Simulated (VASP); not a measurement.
# TePb (Fm-3m) in VASP: G0W0 quasiparticle levels with LDA

Aim: the G0W0 quasiparticle levels of TePb with LDA.

Everything below comes from runs of VASP 6.6.1. Logs are shortened: lines on timing, memory, paths and dates and some standing lists are left out, and cuts for length are marked.

### 1 The cell of the first run

The structure is cubic, space group Fm-3m (No. 225). The conventional cell has a = 6.536 Å, b = 6.536 Å, c = 6.536 Å, α = 90.00°, β = 90.00°, γ = 90.00°. Within 4.3 Å of Pb (site symmetry m-3m) lie 6 Te at 3.27 Å. Within 4.3 Å of Te (site symmetry m-3m) lie 6 Pb at 3.27 Å.

### 2 G0W0 quasiparticle levels, LDA

Contents of POSCAR:

```
TePb
1.0
    0.0000000000      3.2678368418      3.2678368418
    3.2678368418      0.0000000000      3.2678368418
    3.2678368418      3.2678368418      0.0000000000
Pb Te
1 1
Direct
    0.0000000000      0.0000000000      0.0000000000
    0.5000000000      0.5000000000      0.5000000000
```

Contents of INCAR.step1:

```
SYSTEM = TePb
ALGO     = Normal         ! electronic algorithm
EDIFF    = 1E-8           ! SCF threshold, eV
ENCUT    = 500            ! plane-wave cutoff, eV
GGA      = CA             ! functional
ISMEAR   = 0              ! smearing method
LASPH    = .True.         ! aspherical terms in the spheres
LCHARG   = .False.        ! write CHGCAR
LREAL    = .False.        ! projectors in reciprocal space
LWAVE    = .True.         ! write WAVECAR
NELM     = 80             ! most SCF steps
PREC     = Accurate       ! precision mode
SIGMA    = 0.01           ! smearing width, eV
```

Contents of INCAR.step2:

```
SYSTEM = TePb
ALGO     = Exact          ! electronic algorithm
EDIFF    = 1E-8           ! SCF threshold, eV
ENCUT    = 500            ! plane-wave cutoff, eV
GGA      = CA             ! functional
ISMEAR   = 0              ! smearing method
ISTART   = 1            
LASPH    = .True.         ! aspherical terms in the spheres
LCHARG   = .False.        ! write CHGCAR
LOPTICS  = .True.         ! frequency-dependent dielectric function
LREAL    = .False.        ! projectors in reciprocal space
LWAVE    = .True.         ! write WAVECAR
NBANDS   = 101            ! bands
NELM     = 1              ! most SCF steps
PREC     = Accurate       ! precision mode
SIGMA    = 0.01           ! smearing width, eV
```

Contents of INCAR.step3:

```
SYSTEM = TePb
ALGO     = EVGW0          ! electronic algorithm
EDIFF    = 1E-8           ! SCF threshold, eV
ENCUT    = 500            ! plane-wave cutoff, eV
ENCUTGW  = 60.0           ! cutoff of the response function
GGA      = CA             ! functional
ISMEAR   = 0              ! smearing method
ISTART   = 1            
LASPH    = .True.         ! aspherical terms in the spheres
LCHARG   = .False.        ! write CHGCAR
LREAL    = .False.        ! projectors in reciprocal space
LWAVE    = .False.        ! write WAVECAR
NBANDS   = 101            ! bands
NBANDSGW = 19           
NELMGW   = 1            
NOMEGA   = 48             ! frequency points
PREC     = Accurate       ! precision mode
PRECFOCK = Fast         
SIGMA    = 0.01           ! smearing width, eV
```

Contents of KPOINTS:

```
k-points
0
Gamma
  2 2 2
  0 0 0
```

Potentials or basis: VASP PAW LDA potentials, release 64 (Pb_d_GW, Te_GW).

The run is started by

```bash
$ cat potpaw_LDA.64/Pb_d_GW/POTCAR potpaw_LDA.64/Te_GW/POTCAR > POTCAR
$ cp INCAR.step1 INCAR
$ mpirun -np 1 vasp_std > vasp.out
$ cp INCAR.step2 INCAR
$ mpirun -np 1 vasp_std > vasp.out
$ cp INCAR.step3 INCAR
$ mpirun -np 1 vasp_std > vasp.out
```

OUTCAR:

```text
SYSTEM = TePb
   EDIFF = 1E-8
   ENCUT = 500
   ENCUTGW = 60.0
   GGA = CA
   ISMEAR = 0
   ISTART = 1
   LASPH = .True.
   LREAL = .False.
   NELMGW = 1
   PREC = Accurate
   PRECFOCK = Fast

 ion  position               nearest neighbor table
   1  0.000  0.000  0.000-   2 3.27   2 3.27   2 3.27   2 3.27   2 3.27   2 3.27
   2  0.500  0.500  0.500-   1 3.27   1 3.27   1 3.27   1 3.27   1 3.27   1 3.27

  LATTYP: Found a face centered cubic cell.
 ALAT       =     6.5356736836

  Lattice vectors:

 A1 = (   0.0000000000,   3.2678368418,   3.2678368418)
 A2 = (   3.2678368418,   0.0000000000,   3.2678368418)
 A3 = (   3.2678368418,   3.2678368418,   0.0000000000)

Analysis of symmetry for initial positions (statically):
=====================================================================
 Subroutine PRICEL returns:
 Original cell was already a primitive cell.

 Routine SETGRP: Setting up the symmetry group for a
 face centered cubic supercell.

 Subroutine GETGRP returns: Found 48 space group operations
 (whereof 48 operations were pure point group operations)
 out of a pool of 48 trial point group operations.

The static configuration has the point symmetry O_h .

Analysis of symmetry for dynamics (positions and initial velocities):
=====================================================================
 Subroutine PRICEL returns:
 Original cell was already a primitive cell.

 Routine SETGRP: Setting up the symmetry group for a
 face centered cubic supercell.

 Subroutine GETGRP returns: Found 48 space group operations
 (whereof 48 operations were pure point group operations)
 out of a pool of 48 trial point group operations.

The dynamic configuration has the point symmetry O_h .

 Subroutine INISYM returns: Found 48 space group operations
 (whereof 48 operations are pure point group operations),
 and found     1 'primitive' translations

----------------------------------------------------------------------------------------

                                     Primitive cell

  volume of cell :      69.7929

  direct lattice vectors                    reciprocal lattice vectors
     0.000000000  3.267836842  3.267836842    -0.153006415  0.153006415  0.153006415
     3.267836842  0.000000000  3.267836842     0.153006415 -0.153006415  0.153006415
[... 37 lines left out ...]

 Found      3 irreducible k-points:

 Following reciprocal coordinates:
            Coordinates               Weight
  0.000000  0.000000  0.000000      1.000000
  0.500000  0.000000  0.000000      4.000000
  0.500000  0.500000  0.000000      3.000000
   k-points           NKPTS =      3   k-points in BZ     NKDIM =      8   number of bands    NBANDS=    101
   number of dos      NEDOS =    301   number of ions     NIONS =      2
   total plane-waves  NPLWV =  46656
   dimension x,y,z NGX =    36 NGY =   36 NGZ =   36
   dimension x,y,z NGXF=    72 NGYF=   72 NGZF=   72
   ions per type =               1   1
   NGX,Y,Z   is equivalent  to a cutoff of  12.95, 12.95, 12.95 a.u.
   NGXF,Y,Z  is equivalent  to a cutoff of  25.90, 25.90, 25.90 a.u.
 SYSTEM =  TePb
   PREC   = accura    normal or accurate (medium, high low for compatibility)
   ISTART =      1    job   : 0-new  1-cont  2-samecut
   ICHARG =      0    charge: 1-file 2-atom 10-const
   ISPIN  =      1    spin polarized calculation?
   LNONCOLLINEAR =      F non collinear calculations
   LSORBIT =      F    spin-orbit coupling
   LASPH  =      T    aspherical Exc in radial PAW
   ENCUT  =  500.0 eV  36.75 Ry    6.06 a.u.   8.43  8.43  8.43*2*pi/ulx,y,z
   NELM   =     60;   NELMIN=  2; NELMDL=  0     # of ELM steps
   EDIFF  = 0.1E-07   stopping-criterion for ELM
   LREAL  =      F    real-space projection
   EDIFFG = 0.1E-06   stopping-criterion for IOM
   NSW    =      0    number of steps for IOM
   IBRION =     -1    ionic relax: 0-MD 1-quasi-New 2-CG
   NFREE  =      0    steps in history (QN), initial steepest desc. (CG)
   ISIF   =      0    stress and relaxation
   ISYM   =      3    0-nonsym 1-usesym 2-fastsym
   POTIM  = 0.5000    time-step for ionic-motion
   TEBEG  =    0.0;   TEEND  =   0.0 temperature during run
   PSTRESS=    0.0 pullay stress
   NELECT =      22.0000    total number of electrons
   NUPDOWN=      -1.0000    fix difference up-down
   EMIN   =  10.00;   EMAX   =-10.00  energy-range for DOS
   EFERMI =   0.00;   METHOD = LEGACY
   ISMEAR =     0;   SIGMA  =   0.01  broadening in eV -4-tet -1-fermi 0-gaus
   EFERMI_NEDOS =   21; number of points for ismear=-14 and -15
   IALGO  =     38    algorithm
   IMIX   =      4    mixing-type and parameters
     AMIX     =   0.40;   BMIX     =  1.00
     AMIX_MAG =   1.60;   BMIX_MAG =  1.00
  volume/ion in A,a.u.               =      34.90       235.49
  Fermi-wavevector in a.u.,A,eV,Ry     =   1.114154  2.105446 16.889455  1.241340
  Thomas-Fermi vector in A             =   2.250746
   LORBIT       =      0    0 simple, 1 ext, 2 COOP (PROOUT), +10 PAW based schemes
   GGA     = CA    functional components
   LHFCALC =     T    Hartree Fock is set to
   PRECFOCK=fast      Normal, Fast or Accurate (Low or Medium for compatibility)
   ENCUT4O =  -1.0   cutoff for four orbital integrals eV
   NKREDX  =     1    reduce k-point grid by
   NKREDY  =     1    reduce k-point grid by
   NKREDZ  =     1    reduce k-point grid by
   AEXX    =    1.0000 exact exchange contribution
   HFSCREEN=    0.0000 screening length (either q_TF or 0.3 A-1)
   HFSCREENC=   0.0000 screening length for correlation (either q_TF or 0.3 A-1)
   ENCUTFOCK=  -1.0 apply spherical cutoff to Coloumb kernel
   IVDW    =     0    specifies the selected vdW correction
   LEPSILON=     F    determine dielectric tensor
   LRPA    =     F    only Hartree local field effects (RPA)
   LRPAFORCE           =     F    calculate RPA forces
   ENCUTGW             =  60.0    cutoff for response function in eV
   ENCUTGWSOFT         =  48.0    soft cutoff for Coulomb kernel in GW response function in eV
   ENCUTLF             =  -1.0    cutoff for local field effects
   NELMGW              =     1    number of iterations in solving QP/BSE equation
   NELMHF              =     1    number of iterations in the inner HF iteration
   NKREDLFX            =     1    NKREDLFY  =   1   NKREDLFZ  =   1
 non-spin polarized calculation
 Gauss-broadening in eV      SIGMA  =   0.01
  energy-cutoff  :      500.00
  volume of cell :       69.79
 maximum number of plane-waves:      1807
 NGX is ok and might be reduce to    36
  NGX = 18; NGY = 18; NGZ = 18
   NGX = 17   NGY = 17   NGZ = 17
 maximum number of plane-waves:        80
 NGX is ok and might be reduce to    12

 QP shifts <psi_nk| G(iteration)W_0 |psi_nk>: iteration 1
 for sc-GW calculations column KS-energies equals QP-energies in previous step
 and V_xc(KS)=  KS-energies - (<T + V_ion + V_H > + <T+V_H+V_ion>^1  + <V_x>^1)

 k-point   1 :       0.0000    0.0000    0.0000
  band No.  KS-energies  QP-energies   sigma(KS)   V_xc(KS)     V^pw_x(r,r')   Z            occupation Imag(sigma)

      1    -135.5220    -163.9576     -29.2465       6.2325     -36.1545       0.8015       2.0000       1.0345
      2     -13.4332     -21.9523     -20.2582      -9.8356     -25.2822       0.8174       2.0000       0.9533
      3     -13.4332     -21.9523     -20.2582      -9.8356     -25.2822       0.8174       2.0000       0.9533
      4     -13.4332     -21.9523     -20.2582      -9.8356     -25.2822       0.8174       2.0000       0.9533
      5     -13.4332     -21.9523     -20.2582      -9.8356     -25.2822       0.8174       2.0000       0.9533
      6     -13.4332     -21.9523     -20.2582      -9.8356     -25.2822       0.8174       2.0000       0.9533
[... 44 lines left out ...]
      5     -13.4106     -21.9228     -20.2751      -9.8275     -25.2800       0.8148       2.0000       0.9384
      6     -13.4106     -21.9228     -20.2751      -9.8275     -25.2800       0.8148       2.0000       0.9384
[... 11 lines left out ...]
     18      14.3082      14.9389      -7.6393      -8.3830      -2.9067       0.8481       0.0000      -0.9253
     19      15.0263      15.7975      -7.2314      -8.1451      -2.2092       0.8440       0.0000      -0.9375
```

OUTCAR.step1:

```text
SYSTEM = TePb
   EDIFF = 1E-8
   ENCUT = 500
   GGA = CA
   ISMEAR = 0
   LASPH = .True.
   LREAL = .False.
[... 251 lines left out ...]
      0.00000      0.00000      0.00000        -0.000000      0.000000      0.000000
      3.26784      3.26784      3.26784         0.000000     -0.000000     -0.000000
 -----------------------------------------------------------------------------------
    total drift:                               -0.000000      0.000000      0.000000

  FREE ENERGIE OF THE ION-ELECTRON SYSTEM (eV)
  ---------------------------------------------------
  free  energy   TOTEN  =        -7.0930182654 eV

  energy  without entropy=       -7.0930182654  energy(sigma->0) =       -7.09301827
```

OUTCAR.step2:

```text
SYSTEM = TePb
   EDIFF = 1E-8
   ENCUT = 500
   GGA = CA
[... 611 lines left out ...]
  --------------------------------------------------------------------------------------------------------------
     0.00000   555.40926   555.40926   555.40926    -0.00000     0.00000    -0.00000
     2.42885  -124.73235  -124.73235  -124.73235    -0.00000    -0.00000     0.00000
     4.85770   -20.34734   -20.34734   -20.34734    -0.00000    -0.00000     0.00000
     7.28655   -13.50925   -13.50925   -13.50925    -0.00000    -0.00000     0.00000
     9.71540    -5.28689    -5.28689    -5.28689    -0.00000    -0.00000     0.00000
    12.14425    -3.57923    -3.57923    -3.57923    -0.00000    -0.00000     0.00000
[... 92 lines left out ...]
   238.02739     0.98257     0.98257     0.98257    -0.00000    -0.00000     0.00000
   240.45624     0.98293     0.98293     0.98293    -0.00000    -0.00000     0.00000
```

Run time: 2 min. Hardware: 1 thread of Intel Xeon 8259CL, shared host; peak memory 0.6 GiB.

What came out:

* Band gap on the k mesh, mean-field level: 0.50 eV, direct
* Quasiparticle gap: 1.20 eV
* Least direct quasiparticle gap: 1.20 eV

Mean-field levels at points of the mesh, in eV from the valence-band top:
```tsv
k point	band 7	band 8	band 9	band 10	band 11	band 12	band 13	band 14	band 15
(0.00, 0.00, 0.00)	-11.74	-5.89	-1.15	-1.15	-1.15	3.71	3.71	3.71	5.75
(0.50, 0.00, 0.00)	-10.15	-8.83	-0.60	-0.60	0.00	0.50	0.97	0.97	8.18
(0.50, 0.50, 0.00)	-10.01	-7.63	-4.33	-2.63	-2.63	3.23	5.14	5.14	6.42
```

Caveat: the k points lie up to 0.83 Å⁻¹ apart; screening cutoff and mesh are small and nothing is extrapolated, so the quasiparticle values aren't converged; spin-orbit coupling is left out, which moves the levels of the heavy elements. A k mesh can miss the band edges.

A second look at the settings:

There is a warning in the output of the VASP run above:

```
Automatic setting of frequency mesh for GW failed. Frequency mesh
properly not suitable for determining QP energies. Consider
increasing number of kpoints.
```

The frequency grid, with NOMEGA = 48 and OMEGAMAX left to VASP, is too coarse for a Kohn–Sham gap of 0.50 eV. The warning speaks of k-points, but it appears when OMEGAMAX/NOMEGA is more than about half the Kohn–Sham gap, and a denser frequency grid ends it on the same k mesh.

The run was repeated with these lines in the INCAR, and nothing else changed:

```
NOMEGA = 144
OMEGAMAX = 30
```

The warning no longer appears. A third run, with NOMEGA = 240, tests whether that is enough.

|  | first run | second run | third run |
| --- | --- | --- | --- |
| quasiparticle gap (eV) | 1.20 | 0.91 | 0.90 |

The coarse grid made the gap 0.29 eV wider than the second run's. Refining further moves it by only 0.01 eV, so about 0.90 eV is the value to keep from these settings. The k mesh, the bands and the response cutoff are unchanged, so this says nothing about their convergence.

All runs used VASP 6.6.1, the later ones in a build with local bug fixes that don't change this comparison. The second took 48 s on one core of an Intel Xeon 6975P-C, on a shared host.
